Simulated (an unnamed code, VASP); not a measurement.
# MoS2: VASP beside the unnamed code, part 2 of 2

Wanted: the spread between two codes on one cell, functional and k mesh. The cell is taken from a series of runs on this material, whose earlier steps may have relaxed, scaled, displaced or heated it; both programs get it as it stands.

VASP 6.6.1 and the unnamed code.

So far: The starting structure; VASP: G0W0 gap, r2SCAN.

### 3. The unnamed code: G0W0 gap, r2SCAN

Level of this step: the unnamed code beside VASP: G0W0 on Kohn-Sham DFT, plane waves, r2SCAN (unnamed code).

The unnamed code runs on its default PAW (the set named soft_2) files.

The same cell, functional and mesh now go to the unnamed code, which takes its cutoff from its data sets.

input.yaml

```yaml
crystal:
  lattice:
    - [3.169, 0.0, 0.0]
    - [-1.5845, 2.7444345046, 0.0]
    - [0.0, 0.0, 12.324]
  atoms:
    - { symbol: Mo, position: [0.3333333333, 0.6666666667, 0.25] }
    - { symbol: Mo, position: [0.6666666667, 0.3333333333, 0.75] }
    - { symbol: S, position: [0.3333333333, 0.6666666667, 0.623] }
    - { symbol: S, position: [0.6666666667, 0.3333333333, 0.123] }
    - { symbol: S, position: [0.3333333333, 0.6666666667, 0.877] }
    - { symbol: S, position: [0.6666666667, 0.3333333333, 0.377] }
kpoints:
  mp_grid: { grid: [6, 6, 2] }
hamiltonian:
  xc: r2scan
scf:
  occupations: { method: fixed }
gw:
  n_empty_bands: 848
  ecut_chi: 230.0
  qp_bands: [v2, c2]
  qp_kpoints: band_edges
  screening: { model: contour_deformation }
```

Started as:

```sh
dft run input.yaml --threads 3 --pin off --max-ram 64512MiB --backend cuda --devices 1 --max-vram 24GiB --events-out ev --progress --plain --runs-dir out
```

Numbers of over 12 decimals in the logs are rounded to 6 here.

Output:

```text
GPUs: using 1 of 1 available (devices: 1).
Engine: dft, x86_64-unknown-linux-gnu
Pseudopotentials: kind: paw
Pseudopotential: Mo, paw, valence charge 14, recommended cutoff 500 eV (meta_gga), Mo.paw
Pseudopotential: S, paw, valence charge 6, recommended cutoff 500 eV (meta_gga), S.paw
Functional definition: r2SCAN
  parameter k0 = 0.174
  parameter k1 = 0.065
  parameter a1 = 4.9479
  exchange = r2scan_x(k0 = k0, k1 = k1, a1 = a1)
  correlation = r2scan_c
device memory: the entry about to start is reckoned to put 1.6 GiB on a device that reports 70.5 GiB free (of which the cap on the GPU budget leaves the run 24.0 GiB)
GPU FFT provider: cuFFT
GPU libraries: cuBLAS 13.8.2, cuFFT 12.4.0, cuSOLVER 12.3.4
Crystal: 6 atoms, lattice volume = 107.183 Å³
Basis set: ecut = 500 eV, 2739 PW (Γ), exchange–correlation on 96×96×360 points (64 copies of the dense FFT grid, shifted against one another)
Bands: 32, of which v1, the nominal top of the filled ones, is band 26 counted from 1 (25 counted from 0)
Symmetry: 24 space group operations
Space group: P63/mmc (ITA 194), of the structure as read, at distance tolerance 4.8e-5 Å
k-points: 14 of 72
Non-local potential: Mo, projectors of the file, l = 0: 3, l = 1: 2, l = 2: 2, l = 3: 1
Non-local potential: S, projectors of the file, l = 0: 2, l = 1: 2, l = 2: 2
PAW form: soft (Blöchl's): semilocal exchange-correlation on the pseudo side does not see the compensation charge
PAW frozen core: Mo, regenerated for the run's functional (the file was generated under x = pbe(κ = 0.804, μ = 0.219515), c = pbe(β = 0.066725))
PAW frozen core: S, regenerated for the run's functional (the file was generated under x = pbe(κ = 0.804, μ = 0.219515), c = pbe(β = 0.066725))
PAW one-centre angular grid: Mo, 590 points (default); XC on 160 Gauss nodes
PAW one-centre angular grid: S, 302 points (default); XC on 160 Gauss nodes
Initial density: superposition of atomic densities (neutral atoms: chi_scale 0, normalization atom), corrected by the library's trained network
Initial wavefunctions: pseudopotential atomic-orbital guess
GPU buffer pool allocated for 51840 grid points (all kernels)
GPU transforms: local potential and band sums: pruned to the plane-wave sphere, on 24×24×90
Functional: x = r2scan, c = r2scan; τ floored in thin density (d = 2e-4 eV/Å³)
SCF iter   1: F=—  HF=-13564.193447 eV  |F-HF|=—  |Δ(HF+E_count)|=         —  Δρ=1.05e-2  dr2=1.59e-1  dr2_τ=1.02e-1  ethr=1.77e-3  ⟨swp⟩=5.3  Hψ=1749  notcnv=0  defer=37
preconditioner: auto → Resta (q_TF=auto, 2.418 Å⁻¹)  ε∞=7.8  [insulator: Δε(μ)=0.967 eV  Ē_g=8.248 eV  n_scr=26 (ndim 8)  ℏωp=21.5 eV  f_vac=0.016  ε∞_Penn≈7.8]
SCF iter   2: F=—  HF=-13564.273879 eV  |F-HF|=—  |Δ(HF+E_count)|=   8.04e-2  Δρ=5.24e-3  dr2=1.22e-2  dr2_τ=5.72e-3  ethr=3.05e-4  ⟨swp⟩=2.3  Hψ=825  notcnv=0  defer=51
SCF iter   3: F=—  HF=-13564.278729 eV  |F-HF|=—  |Δ(HF+E_count)|=   4.85e-3  Δρ=3.00e-3  dr2=4.89e-3  dr2_τ=3.79e-4  ethr=2.35e-5  ⟨swp⟩=2.2  Hψ=660  notcnv=0  defer=54
SCF iter   4: F=—  HF=-13564.281762 eV  |F-HF|=—  |Δ(HF+E_count)|=   3.03e-3  Δρ=2.74e-4  dr2=9.71e-5  dr2_τ=8.23e-6  ethr=9.40e-6  ⟨swp⟩=3.4  Hψ=811  notcnv=0  defer=54
SCF iter   5: F=—  HF=-13564.281789 eV  |F-HF|=—  |Δ(HF+E_count)|=   2.72e-5  Δρ=8.82e-5  dr2=1.61e-5  dr2_τ=9.34e-7  ethr=1.87e-7  ⟨swp⟩=2.0  Hψ=660  notcnv=0  defer=52
SCF iter   6: F=—  HF=-13564.281795 eV  |F-HF|=—  |Δ(HF+E_count)|=   5.80e-6  Δρ=2.18e-5  dr2=7.15e-7  dr2_τ=1.92e-8  ethr=3.10e-8  ⟨swp⟩=2.0  Hψ=686  notcnv=0  defer=52
SCF iter   7: F=-13564.281795 eV  HF=-13564.281795 eV  |F-HF|=1.98e-9  |Δ(HF+E_count)|=   3.32e-7  Δρ=6.47e-6  dr2=4.78e-8  dr2_τ=4.66e-9  ethr=1.92e-10  ⟨swp⟩=6.2  Hψ=1641  notcnv=0
SCF 1 converged in 7 iterations: F = -13564.281795 eV  dr2 = 4.78e-8
  greatest PAW one-centre occupation: 0.996 electrons in one spin orbital (limit 2), on the Mo atom at site 0 (counted from 0), in its partial waves of l = 0
device memory: the entry about to start is reckoned to put 1.7 GiB (of the 1.8 GiB reckoned in all, the device holds 0.1 GiB already) on a device that reports 68.0 GiB free (of which the cap on the GPU budget leaves the run 23.9 GiB)
NSCF: frozen V_eff on 14 k-points, pencils in batches of 32, up to order 128
the band table was solved once the SCF had ended and its energy, with any forces and stress, was formed, with the checks that follow a solve (1770 applications of the Hamiltonian). They found nothing against the state; the energy, forces and stress were not computed again (output.eigenvalues in the input reference)
device memory: the entry about to start is reckoned to put 4.6 GiB on a device that reports 68.1 GiB free (of which the cap on the GPU budget leaves the run 24.0 GiB)
NSCF: frozen V_eff on 14 k-points
G₀W₀ screening: q 1/14
[... further progress lines ...]
SCF converged after 7 iterations
Free energy (F): -13564.281795 eV
Harris-Foulkes:  -13564.281795 eV  (|F-HF|=1.98e-9)
Internal energy: -13564.281795 eV  (E = F + TS)
E sigma→0 (E₀):  -13564.281795 eV
Fermi energy:    10.793810 eV
--- Per-component energies (eV) ---
  E_band       = -350.983534
  E_kinetic    = 1309.279460
  E_local      = -3914.558985  (includes V_loc(G=0)·N_el)
  E_nonlocal   = 396.919296
  E_hartree    = 1503.070720
  E_xc         = -725.267454
  E_vxc        = -891.934594  (∫ρ·V_xc dr)
  E_paw        = -8871.626928  (= ΣΔE_a)
  E_vpaw       = -308.238663  (= ΣTr[D̂ρ^β])
  E_aug_tail   = 0.000017  (compensation charges beyond the density's cutoff)
  E_vtau       = 51.416477  (kinetic-family band-sum trace: ∫τ·v_τ [+ j·A + Jᵃ·Aᵃ] dr)
  E_ewald      = -3261.216446
  E_core_change = -0.881474  (= ΣΔE_core)
  E_smearing   = -0.000000  (= −TS)
  E_closure    = -0.000000  (closes the sum)
  Σ components = -13564.281795   (vs F -13564.281795, Δ=0.00e0)
--- Band table (eV; the first three rows and the last of 14) ---
  k-point 0: bands = [... 22 lower, 8.5239, 9.4934, 9.6175, 10.7938, 13.0334, 13.0334, 13.0625, 13.0625, ... 2 higher]
  k-point 1: bands = [... 22 lower, 8.4993, 8.4993, 10.5066, 10.5066, 13.0381, 13.0381, 13.0381, 13.0381, ... 2 higher]
  k-point 2: bands = [... 22 lower, 8.6105, 9.5282, 9.5664, 10.0005, 12.4092, 12.7543, 12.8393, 12.9647, ... 2 higher]
  k-point 13: bands = [... 22 lower, 7.7486, 7.7486, 10.0580, 10.0580, 11.9088, 11.9088, 13.2476, 13.2476, ... 2 higher]
--- G₀W₀: contour deformation, 8 samples at zero and on the imaginary axis and 1 off it, 72 q-points, 848 empty bands' worth ---
  eigenvalues of the whole cell's RPA ε∞ on this k-mesh (on a slab, of 1 + 4πα/V) = 5.7675, 13.8598, 13.8598; static W/v taken at q = 0 is 0.075420
  gw.qp_kpoints: band_edges: 12 of 14 stored k-points solved, in 1 pass; an edge of the gap read off the rows below is read off those points alone
    valence top: of the k-points left out ik 7 came nearest to being solved in a further pass, in band 25 (counted from 1, as in the quasiparticle table): it holds the edge there only if its correction is more favourable than any solved in that band by at least 1.319 eV; those differ by 0.186 eV
    conduction bottom: of the k-points left out ik 5 came nearest to being solved in a further pass, in band 27 (counted from 1, as in the quasiparticle table): it holds the edge there only if its correction is more favourable than any solved in that band by at least 0.646 eV; those differ by 0.176 eV
    ik  band        ε_KS         Σx   Σc(E_QP)       V_xc       Z   E_QP_lin       E_QP  E_QP is
     0    25      9.6175   -18.8381     0.9025   -17.7628  0.7346     9.4441     9.4446  root
     0    26     10.7938   -19.8437     0.3733   -19.2813  0.7416    10.6044    10.6047  root
     0    27     13.0334   -13.8019    -4.4874   -18.4999  0.7461    13.2447    13.2440  root
     0    28     13.0334   -13.8019    -4.4874   -18.4999  0.7461    13.2447    13.2440  root
     1    25     10.5066   -19.5238     0.6305   -18.6796  0.7435    10.2923    10.2929  root
     1    26     10.5066   -19.5238     0.6305   -18.6796  0.7435    10.2923    10.2929  root
     1    27     13.0381   -13.7521    -4.4800   -18.4367  0.7457    13.2434    13.2427  root
     1    28     13.0381   -13.7521    -4.4800   -18.4367  0.7457    13.2434    13.2427  root
     2    25      9.5664   -19.3026     0.9572   -18.1886  0.7340     9.4092     9.4097  root
     2    26     10.0005   -19.4893     0.7555   -18.5465  0.7405     9.8128     9.8132  root
     2    27     12.4092   -13.6490    -4.2401   -18.0198  0.7438    12.5403    12.5400  root
     2    28     12.7543   -14.1417    -4.2729   -18.5761  0.7359    12.9164    12.9159  root
     3    25      9.9383   -19.4725     0.8832   -18.3861  0.7410     9.7345     9.7351  root
     3    26      9.9383   -19.4725     0.8832   -18.3861  0.7410     9.7345     9.7351  root
     3    27     12.6230   -13.9216    -4.3721   -18.4483  0.7418    12.7780    12.7776  root
     3    28     12.6230   -13.9216    -4.3721   -18.4483  0.7418    12.7780    12.7776  root
     4    25      8.9407   -18.6380     1.2036   -17.2450  0.7328     8.7506     8.7513  root
     4    26      9.1961   -19.1077     1.1311   -17.7964  0.7353     9.0152     9.0159  root
     4    27     12.2936   -14.3655    -4.4396   -19.0027  0.7378    12.4919    12.4912  root
     4    28     12.3813   -15.3907    -4.4887   -20.1262  0.7334    12.6292    12.6281  root
     6    25      9.3409   -17.7429     1.1927   -16.2377  0.7508     9.0267     9.0284  root
     6    26      9.4659   -18.4489     1.0777   -17.1244  0.7458     9.2181     9.2191  root
     6    27     12.4941   -16.6960    -4.8483   -21.8514  0.7235    12.8031    12.8012  root
     6    28     12.5427   -16.6668    -4.8759   -21.8439  0.7226    12.8459    12.8440  root
[...]
12    25      9.9871   -19.1855     0.3467   -18.7062  0.7430     9.8542     9.8545  root
    12    26     10.1461   -19.5731     0.2759   -19.1782  0.7428    10.0270    10.0272  root
    12    27     11.9074   -16.2545    -4.0666   -20.5690  0.7349    12.1562    12.1553  root
    12    28     11.9074   -16.2545    -4.0666   -20.5690  0.7349    12.1562    12.1553  root
    13    25     10.0580   -19.3357     0.3091   -18.9005  0.7431     9.9317     9.9319  root
    13    26     10.0580   -19.3357     0.3091   -18.9005  0.7431     9.9317     9.9319  root
    13    27     11.9088   -16.2497    -4.0662   -20.5632  0.7349    12.1570    12.1561  root
    13    28     11.9088   -16.2497    -4.0662   -20.5632  0.7349    12.1570    12.1561  root
```

Run time: 53 s. Hardware: 1 × NVIDIA H100 80GB HBM3 (shared by up to 3 runs) with 3 threads of AMD EPYC 7R13 (Zen 3), shared host; peak memory 3.6 GiB.

In the SCF lines HF is the Harris–Foulkes energy and dr2 the Hartree energy of the density residual, in eV; the loop may stop once dr2 is under the threshold and the program's other checks hold. Hψ counts applications of the Hamiltonian.

### 4. Differences

Known differences besides the potentials themselves: VASP keeps PBE cores, the unnamed code makes them for the functional; fixed occupations in the unnamed code, narrow Gaussian smearing in VASP; the cutoff is 500 eV in the unnamed code and 370 eV in VASP; the unnamed code integrates over frequency by contour deformation, VASP on a grid of NOMEGA points; the unnamed code's G0W0 levels solve the quasiparticle equation, VASP's are linearised. Total energies have different zeros and are not compared.

Compared:

```csv
quantity,unnamed code,VASP,difference
G0W0 gap on the mesh (eV),1.33,1.42,-0.08
Kohn-Sham gap under it (eV),0.99,0.99,0.00
```

VASP's log warns that its frequency grid doesn't suit quasiparticle energies on this mesh.

### 5. Results

| Item | Value |
| --- | --- |
| difference in G0W0 gap on the mesh (G0W0 gap, r2SCAN) | -0.082 eV |

**Reading.** The difference in G0W0 gap on the mesh is -0.082 eV (G0W0 gap, r2SCAN). How closely two codes agree says nothing of how well the functional describes the real material.

### Rerun on a finer frequency grid

The run discussed here is from an earlier part, so its input isn't shown above.

One thing was left open. The log of VASP's G0W0 run says:

```text
 -----------------------------------------------------------------------------
|                                                                             |
|           W    W    AA    RRRRR   N    N  II  N    N   GGGG   !!!           |
|           W    W   A  A   R    R  NN   N  II  NN   N  G    G  !!!           |
|           W    W  A    A  R    R  N N  N  II  N N  N  G       !!!           |
|           W WW W  AAAAAA  RRRRR   N  N N  II  N  N N  G  GGG   !            |
|           WW  WW  A    A  R   R   N   NN  II  N   NN  G    G                |
|           W    W  A    A  R    R  N    N  II  N    N   GGGG   !!!           |
|                                                                             |
|     Automatic setting of frequency mesh for GW failed. Frequency mesh       |
|     properly not suitable for determining QP energies. Consider             |
|     increasing number of kpoints.                                           |
|                                                                             |
 -----------------------------------------------------------------------------
```

NOMEGA = 64 has to cover frequencies up to 325 eV, and near 10 eV its points are 0.60 eV apart. Its first step, 0.71 eV, is too large beside a starting gap of 0.99 eV. The warning suggests more k points, but the grid itself can be refined on the same mesh. Unless CSHIFT is set, fewer frequencies also mean a wider broadening of the response, and a wide broadening shifts the quasiparticle levels.

The cure is more frequencies, with the end of the grid's dense part (OMEGAMAX) set by hand. CSHIFT is fixed as well, or the broadening would change with every grid. After a fresh ground state and empty bands, the GW step runs with these changes:

```diff
-NOMEGA = 64
+NOMEGA = 384
+MAXMEM = 1400
+OMEGAMAX = 30
+CSHIFT = 0.2
```

MAXMEM only caps each rank's memory. Started by `mpirun -np 22 vasp_std`, it gives these band edges in OUTCAR:

```text
 k-point   1 :       0.0000    0.0000    0.0000
  band No.  KS-energies  QP-energies   sigma(KS)   V_xc(KS)     V^pw_x(r,r')   Z            occupation Imag(sigma)
    ...
     26       7.3563       7.1524     -16.6399     -16.3659     -16.9215       0.7441       2.0000       0.0033
    ...
 k-point   5 :       0.1667    0.1667    0.0000
  band No.  KS-energies  QP-energies   sigma(KS)   V_xc(KS)     V^pw_x(r,r')   Z            occupation Imag(sigma)
    ...
     27       8.3466       8.4902     -14.8580     -15.0490     -10.8740       0.7520       0.0000      -0.0463
```

All runs of the test:

| run | NOMEGA | OMEGAMAX (eV) | CSHIFT (eV) | spacing near 10 eV (eV) | grid warning | gap (eV) |
| --- | --- | --- | --- | --- | --- | --- |
| first run | 64 | default | default | 0.60 | yes | 1.416 |
| the same again | 64 | default | default | 0.60 | yes | 1.416 |
| test | 192 | 30 | 0.4 | 0.30 | no | 1.348 |
| test | 192 | 30 | 0.2 | 0.30 | no | 1.335 |
| rerun | 384 | 30 | 0.2 | 0.15 | no | 1.338 |

Doubling the grid from 192 to 384 points moves the gap by 3 meV, and the warning is gone. Halving the broadening from 0.4 to 0.2 eV moves it by 13 meV. The rerun is thus converged in the frequency integration to about 0.02 eV. The first run was on 8 MPI ranks of Intel Xeon Platinum 8488C (Sapphire Rapids), shared host. The new runs used another build of VASP 6.6.1, on 22 MPI ranks of AMD EPYC (Zen 4) in a virtual machine, shared host.

The quasiparticle gap on this mesh is 1.34 eV, not 1.42 eV: the first grid put it 0.08 eV (6 %) too high. The GW correction to the starting gap is +0.35 eV in place of +0.43 eV. Any other number that rests on VASP's first quasiparticle levels is still that of the coarse grid. The reruns keep the bands, response cutoff and k mesh of the first, so they say nothing about convergence in those.

Beside the unnamed code, whose run is unchanged:

| quantity (eV) | unnamed code | VASP, first | VASP, rerun | difference, first | difference, rerun |
| --- | --- | --- | --- | --- | --- |
| G0W0 gap | 1.33 | 1.42 | 1.34 | -0.08 | 0.00 |

The two programs' G0W0 gaps were 0.08 eV apart, and now agree to 0.01 eV. Most of the first difference came from VASP's frequency grid.

[Lines on the potential files, build, host, timing and source positions are cut from VASP's logs without a mark.]

[Logs are printed without paths, hosts, clocks, repeated set-up lines and the standing remarks that a program may print on its own settings, such as how far it seeks lower states.]

[Hosts, paths, dates, database ids (printed as entryN), source tags and the programs' standing remarks are cut or masked in the printed files.]
